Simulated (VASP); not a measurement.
# Ir (P6_3/mmc) in VASP: a series of runs, part 2 of 3

VASP 6.6.1. The steps go on from the part before.

### Step 3. Single point, PBE

This run uses another cell than the first one, of 14.54 Å³/atom, 0.893 times its volume.

INCAR

```
SYSTEM = Ir
PREC = Accurate
ENCUT = 520
EDIFF = 1E-7
ISMEAR = -1
SIGMA = 0.1
LREAL = .False.
LASPH = .True.
NELM = 100
ALGO = Normal
ISIF = 2
LWAVE = .False.
LCHARG = .True.
GGA = PE
LELF = .True.
LVHAR = .True.
NBANDS = 26
```

KPOINTS

```
Automatic mesh
0
Gamma
  17 17 5
  0 0 0
```

POSCAR

```
Ir
1.0
    2.7394554273      0.0000000000      0.0000000000
   -1.3697277137      2.3724379926      0.0000000000
    0.0000000000      0.0000000000      8.9495605067
Ir
4
Direct
    1.0000000000      1.0000000000      0.0000000000
    1.0000000000      1.0000000000      0.5000000000
    0.3333333333      0.6666666667      0.2500000000
    0.6666666667      0.3333333333      0.7500000000
```

Potentials or basis: VASP PAW PBE potentials, release 64 (Ir).

Command:

```sh
$ cat potpaw_PBE.64/Ir/POTCAR > POTCAR
$ mpirun -np 1 vasp_std > vasp.out
```

OUTCAR:

```text
SYSTEM = Ir
   PREC = Accurate
   ENCUT = 520
   EDIFF = 1E-7
   ISMEAR = -1
   LREAL = .False.
   LASPH = .True.
   NELM = 100
   ISIF = 2
   GGA = PE

 ion  position               nearest neighbor table
   1  0.000  0.000  0.000-   3 2.74   4 2.74   4 2.74   3 2.74   4 2.74   3 2.74
   2  0.000  0.000  0.500-   3 2.74   4 2.74   4 2.74   3 2.74   4 2.74   3 2.74
   3  0.333  0.667  0.250-   1 2.74   2 2.74   1 2.74   2 2.74   1 2.74   2 2.74
   4  0.667  0.333  0.750-   1 2.74   2 2.74   1 2.74   2 2.74   1 2.74   2 2.74

  LATTYP: Found a hexagonal cell.
 ALAT       =     2.7394554273
 C/A-ratio  =     3.2669122547

  Lattice vectors:

 A1 = (   2.7394554273,   0.0000000000,   0.0000000000)
 A2 = (  -1.3697277137,   2.3724379926,   0.0000000000)
 A3 = (   0.0000000000,   0.0000000000,   8.9495605067)

Analysis of symmetry for initial positions (statically):
=====================================================================
 Subroutine PRICEL returns:
 Original cell was already a primitive cell.

 Routine SETGRP: Setting up the symmetry group for a
 hexagonal supercell.

 Subroutine GETGRP returns: Found 24 space group operations
 (whereof 12 operations were pure point group operations)
 out of a pool of 24 trial point group operations.

The static configuration has the point symmetry D_3d.
 The point group associated with its full space group is D_6h.

Analysis of symmetry for dynamics (positions and initial velocities):
=====================================================================
 Subroutine PRICEL returns:
 Original cell was already a primitive cell.

 Routine SETGRP: Setting up the symmetry group for a
 hexagonal supercell.

 Subroutine GETGRP returns: Found 24 space group operations
 (whereof 12 operations were pure point group operations)
 out of a pool of 24 trial point group operations.

The dynamic configuration has the point symmetry D_3d.
 The point group associated with its full space group is D_6h.

 Subroutine INISYM returns: Found 24 space group operations
 (whereof 12 operations are pure point group operations),
 and found     1 'primitive' translations

----------------------------------------------------------------------------------------

                                     Primitive cell

  volume of cell :      58.1649

  direct lattice vectors                    reciprocal lattice vectors
     2.739455427  0.000000000  0.000000000     0.365036054  0.210753664  0.000000000
    -1.369727714  2.372437993  0.000000000     0.000000000  0.421507328  0.000000000
     0.000000000  0.000000000  8.949560507     0.000000000  0.000000000  0.111737330

  length of vectors
     2.739455427  2.739455427  8.949560507     0.421507328  0.421507328  0.111737330

  position of ions in fractional coordinates (direct lattice)
     0.000000000  0.000000000  0.000000000
     0.000000000  0.000000000  0.500000000
     0.333333333  0.666666667  0.250000000
     0.666666667  0.333333333  0.750000000

  ion indices of the primitive-cell ions
   primitive index   ion index
                 1           1
                 2           2
                 3           3
                 4           4

----------------------------------------------------------------------------------------

 KPOINTS: Automatic mesh

Automatic generation of k-mesh.
 Grid dimensions read from file:
 generate k-points for:   17   17    5

 Generating k-lattice:

  Cartesian coordinates                     Fractional coordinates (reciprocal lattice)
     0.021472709  0.012397274  0.000000000     0.058823529  0.000000000  0.000000000
     0.000000000  0.024794549  0.000000000     0.000000000  0.058823529  0.000000000
     0.000000000  0.000000000  0.022347466     0.000000000  0.000000000  0.200000000

  Length of vectors
     0.024794549  0.024794549  0.022347466

  Shift w.r.t. Gamma in fractional coordinates (k-lattice)
     0.000000000  0.000000000  0.000000000

 Subroutine IBZKPT returns following result:
 ===========================================

 Found     99 irreducible k-points:

 Following reciprocal coordinates:
            Coordinates               Weight
  0.000000  0.000000  0.000000      1.000000
  0.058824 -0.000000  0.000000      6.000000
  0.117647  0.000000  0.000000      6.000000
  0.176471 -0.000000  0.000000      6.000000
  0.235294  0.000000  0.000000      6.000000
  0.294118 -0.000000  0.000000      6.000000
[... 16 lines left out ...]
  0.411765  0.117647  0.000000     12.000000
  0.176471  0.176471  0.000000      6.000000
 [... further k-points ...]
   k-points           NKPTS =     99   k-points in BZ     NKDIM =     99   number of bands    NBANDS=     26
   number of dos      NEDOS =    301   number of ions     NIONS =      4
   total plane-waves  NPLWV =  28000
   dimension x,y,z NGX =    20 NGY =   20 NGZ =   70
   dimension x,y,z NGXF=    40 NGYF=   40 NGZF=  140
   ions per type =               4
   NGX,Y,Z   is equivalent  to a cutoff of  12.14, 12.14, 13.00 a.u.
   NGXF,Y,Z  is equivalent  to a cutoff of  24.27, 24.27, 26.01 a.u.
 SYSTEM =  Ir
   PREC   = accura    normal or accurate (medium, high low for compatibility)
   ISTART =      0    job   : 0-new  1-cont  2-samecut
   ICHARG =      2    charge: 1-file 2-atom 10-const
   ISPIN  =      1    spin polarized calculation?
   LNONCOLLINEAR =      F non collinear calculations
   LSORBIT =      F    spin-orbit coupling
   LASPH  =      T    aspherical Exc in radial PAW
   ENCUT  =  520.0 eV  38.22 Ry    6.18 a.u.   5.09  5.09 16.64*2*pi/ulx,y,z
   NELM   =    100;   NELMIN=  2; NELMDL= -5     # of ELM steps
   EDIFF  = 0.1E-06   stopping-criterion for ELM
   LREAL  =      F    real-space projection
   EDIFFG = 0.1E-05   stopping-criterion for IOM
   NSW    =      0    number of steps for IOM
   IBRION =     -1    ionic relax: 0-MD 1-quasi-New 2-CG
   NFREE  =      0    steps in history (QN), initial steepest desc. (CG)
   ISIF   =      2    stress and relaxation
   ISYM   =      2    0-nonsym 1-usesym 2-fastsym
   POTIM  = 0.5000    time-step for ionic-motion
   TEBEG  =    0.0;   TEEND  =   0.0 temperature during run
   PSTRESS=    0.0 pullay stress
   NELECT =      36.0000    total number of electrons
   NUPDOWN=      -1.0000    fix difference up-down
   EMIN   =  10.00;   EMAX   =-10.00  energy-range for DOS
   EFERMI =   0.00;   METHOD = LEGACY
   ISMEAR =    -1;   SIGMA  =   0.10  broadening in eV -4-tet -1-fermi 0-gaus
   EFERMI_NEDOS =   21; number of points for ismear=-14 and -15
   IALGO  =     38    algorithm
   IMIX   =      4    mixing-type and parameters
     AMIX     =   0.40;   BMIX     =  1.00
     AMIX_MAG =   1.60;   BMIX_MAG =  1.00
  volume/ion in A,a.u.               =      14.54        98.13
  Fermi-wavevector in a.u.,A,eV,Ry     =   1.395154  2.636458 26.483113  1.946454
  Thomas-Fermi vector in A             =   2.518633
   LORBIT       =      0    0 simple, 1 ext, 2 COOP (PROOUT), +10 PAW based schemes
   GGA     = PE    functional components
   LHFCALC =     F    Hartree Fock is set to
   AEXX    =    0.0000 exact exchange contribution
   IVDW    =     0    specifies the selected vdW correction
   LEPSILON=     F    determine dielectric tensor
   LRPA    =     F    only Hartree local field effects (RPA)
 non-spin polarized calculation
  energy-cutoff  :      520.00
  volume of cell :       58.16
 maximum number of plane-waves:      1583
   NGX = 11   NGY = 11   NGZ = 33

 number of electron      36.0000001 magnetization

 Free energy of the ion-electron system (eV)
  ---------------------------------------------------
  ext. energy  EPLUGINS =         0.00000000
  ---------------------------------------------------
  free energy    TOTEN  =       -35.33003429 eV

  energy without entropy =      -35.19128093  energy(sigma->0) =      -35.26065761

 E-fermi :   9.9513     XC(G=0): -13.8252

 val. band max:        9.9433561540   @ k =   0.3529   0.2941   0.2000
 cond. band min:       9.9541459276   @ k =   0.2941   0.1176   0.0000
 fundamental gap:      0.0107897737
 Fermi energy:         9.9512586949

 k-point     1 :       0.0000    0.0000    0.0000
  band No.  band energies     occupation
      1      -0.8901      2.00000
      2       1.2665      2.00000
      3       1.2833      2.00000
      4       2.1227      2.00000
      5       5.7169      2.00000
      6       5.7514      2.00000
[... 18 lines left out ...]
     25      16.8461      0.00000
     26      22.9142      0.00000
[... 644 lines left out ...]
      4       4.1585      2.00000
      5       4.4642      2.00000
      6       4.4895      2.00000
[... 18 lines left out ...]
     25      17.3044      0.00000
     26      21.7522      0.00000

 [... further k-points ...]
[... 5 lines left out ...]
  --------------------------------------------------------------------------------------
  -------------------------------------------------------------------------------------
  Total        0.1849771      0.1849771      0.0418721     -0.0000000     -0.0000000      0.0000000
  in kB        5.0952762      5.0952762      1.1533866     -0.0000000     -0.0000000      0.0000000
  external PRESSURE =       3.7813130 kB  Pullay stress =       0.0000000 kB

 VOLUME and BASIS-vectors are now :
 -----------------------------------------------------------------------------
  energy-cutoff  :      520.00
  volume of cell :       58.16
      direct lattice vectors                 reciprocal lattice vectors
     2.739455427  0.000000000  0.000000000     0.365036054  0.210753664  0.000000000
    -1.369727714  2.372437993  0.000000000     0.000000000  0.421507328  0.000000000
     0.000000000  0.000000000  8.949560507     0.000000000  0.000000000  0.111737330

 POSITION                                       TOTAL-FORCE (eV/Angst)
 -----------------------------------------------------------------------------------
      0.00000      0.00000      0.00000        -0.000000      0.000000      0.000000
      0.00000      0.00000      4.47478        -0.000000      0.000000      0.000000
     -0.00000      1.58163      2.23739         0.000000      0.000000     -0.000000
      1.36973      0.79081      6.71217         0.000000     -0.000000      0.000000
 -----------------------------------------------------------------------------------
    total drift:                                0.000000     -0.000000      0.000000

  FREE ENERGIE OF THE ION-ELECTRON SYSTEM (eV)
  ---------------------------------------------------
  free  energy   TOTEN  =       -35.3300342946 eV

  energy  without entropy=      -35.1912809345  energy(sigma->0) =      -35.26065761
```

OSZICAR:

```text
N       E                     dE             d eps       ncg     rms          rms(c)
DAV:   1     0.373414205663E+03    0.37341E+03   -0.16084E+04  5156   0.139E+03
DAV:   2    -0.187054927679E+02   -0.39212E+03   -0.36942E+03  5200   0.419E+02
DAV:   3    -0.370557445003E+02   -0.18350E+02   -0.17151E+02  6036   0.991E+01
DAV:   4    -0.375697301378E+02   -0.51399E+00   -0.50749E+00  5746   0.157E+01
DAV:   5    -0.375800287851E+02   -0.10299E-01   -0.10289E-01  5848   0.208E+00    0.286E+01
DAV:   6    -0.356868364636E+02    0.18932E+01   -0.30449E+00  5634   0.174E+01    0.117E+01
DAV:   7    -0.353531242428E+02    0.33371E+00   -0.98693E-01  6096   0.941E+00    0.285E+00
DAV:   8    -0.353351073627E+02    0.18017E-01   -0.21385E-02  6088   0.145E+00    0.946E-01
DAV:   9    -0.353362110005E+02   -0.11036E-02   -0.48578E-02  6478   0.267E+00    0.805E-01
DAV:  10    -0.353299444433E+02    0.62666E-02   -0.21163E-02  6642   0.193E+00    0.496E-02
DAV:  11    -0.353300247673E+02   -0.80324E-04   -0.73438E-04  5524   0.201E-01    0.336E-02
DAV:  12    -0.353300294408E+02   -0.46735E-05   -0.29917E-05  6764   0.555E-02    0.184E-02
DAV:  13    -0.353300341674E+02   -0.47266E-05   -0.66267E-06  5598   0.260E-02    0.543E-03
DAV:  14    -0.353300344085E+02   -0.24106E-06   -0.32197E-07  3996   0.750E-03    0.264E-03
DAV:  15    -0.353300343037E+02    0.10476E-06   -0.57523E-08  2796   0.223E-03    0.112E-03
DAV:  16    -0.353300342946E+02    0.91059E-08   -0.21836E-08  2736   0.107E-03
   1 F= -.35330034E+02 E0= -.35260658E+02  d E =-.138753E+00
```

stdout:

```text
POSCAR found type information on POSCAR Ir
 POSCAR found :  1 types and       4 ions
 scaLAPACK will be used
 LDA part: xc-table for (Slater+PW92), standard interpolation
 POSCAR, INCAR and KPOINTS ok, starting setup
 FFT: planning ... GRIDC
 FFT: planning ... GRID_SOFT
 FFT: planning ... GRID
 WAVECAR not read
 entering main loop
```

It took 3.5 min on 1 thread of Intel Xeon 8259CL, shared host; peak memory 0.25 GiB.

What came out:

| Property | Result |
| --- | --- |
| Free energy | -35.3300 eV |
| Pressure | 0.4 GPa |
| Band gap on the k mesh | zero (band 18 reaches 10.91 eV, above the bottom of band 19 at 8.64 eV) |

Stress tensor (GPa, compression positive):
```
0.51 0.00 0.00
0.00 0.51 0.00
0.00 0.00 0.12
```

Levels at points of the mesh, in eV from the Fermi level:
| k point | band 15 | band 16 | band 17 | band 18 | band 19 | band 20 | band 21 | band 22 |
| --- | --- | --- | --- | --- | --- | --- | --- | --- |
| (0.00, 0.00, 0.00) | -3.19 | -1.72 | -1.72 | -0.99 | -0.99 | -0.71 | -0.34 | -0.34 |

Caveat: spin-orbit coupling is left out, which moves the levels of the heavy elements.

### Step 4. Single point, PBE, collinear spin, ferromagnetic start (volume scaled by 1.04)

INCAR

```
SYSTEM = Ir
ALGO     = Normal         ! electronic algorithm
EDIFF    = 1E-6           ! SCF threshold, eV
ENCUT    = 520            ! plane-wave cutoff, eV
GGA      = PE             ! functional
ISIF     = 2              ! what is computed and relaxed
ISMEAR   = -1             ! smearing method
ISPIN    = 2              ! spin polarisation
LASPH    = .TRUE.         ! aspherical terms in the spheres
LCHARG   = .TRUE.         ! write CHGCAR
LELF     = .TRUE.         ! ELF
LMAXMIX  = 4              ! l up to which the mixer works
LORBIT   = 11             ! projections on sites
LREAL    = .FALSE.        ! projectors in reciprocal space
LVHAR    = .TRUE.       
LWAVE    = .FALSE.        ! write WAVECAR
MAGMOM   = 1 1 1 1        ! initial moments
NBANDS   = 30             ! bands
NELM     = 150            ! most SCF steps
PREC     = Accurate       ! precision mode
SIGMA    = 0.05           ! smearing width, eV
```

KPOINTS

```
k-points
0
G
  17 17 5
  0 0 0
```

POSCAR

```
Ir
1.0
    2.7741536795      0.0000000000      0.0000000000
   -1.3870768398      2.4024875605      0.0000000000
    0.0000000000      0.0000000000      9.0697194067
Ir
4
Direct
    0.0000000000      0.0000000000      1.0000000000
    0.0000000000      0.0000000000      0.5000000000
    0.3333333333      0.6666666667      0.2500000000
    0.6666666667      0.3333333333      0.7500000000
```

Command:

```sh
$ cat potpaw_PBE.64/Ir/POTCAR > POTCAR
$ mpirun -np 1 vasp_std > vasp.out
```

It took 2.7 min on 1 thread of Intel Xeon 6975P-C (Granite Rapids), shared host; peak memory 0.39 GiB.

Results (log left out):

```
Free energy                                           : -35.1915 eV
Pressure                                              : -12.0 GPa
Band gap on the k mesh                                : zero (filled and empty bands overlap)
Net moment                                            : 0.00 μB per cell
Valence electrons inside the program's atomic spheres : Ir 8.18, 8.19
```

Stress tensor (GPa, compression positive):
```
-11.90   0.00   0.00
  0.00 -11.90   0.00
  0.00   0.00 -12.32
```

Levels at points of the mesh, in eV from the Fermi level:
Spin up:
| k point | band 15 | band 16 | band 17 | band 18 | band 19 | band 20 | band 21 | band 22 |
| --- | --- | --- | --- | --- | --- | --- | --- | --- |
| (0.00, 0.00, 0.00) | -3.00 | -1.62 | -1.62 | -0.92 | -0.92 | -0.61 | -0.33 | -0.33 |
Spin down:
```csv
k point,band 16,band 17,band 18,band 19,band 20,band 21
"(0.00, 0.00, 0.00)",-1.62,-1.62,-0.92,-0.92,-0.61,-0.33
```

Caveat: the cell differs from its parent crystal (volume scaled by 1.04); spin-orbit coupling is left out, which moves the levels of the heavy elements.

(Continued in part 3 of 3.)

The «fundamental gap» in VASP's log is the distance between the sampled levels on either side of the Fermi energy, which even a metal has on a finite mesh.
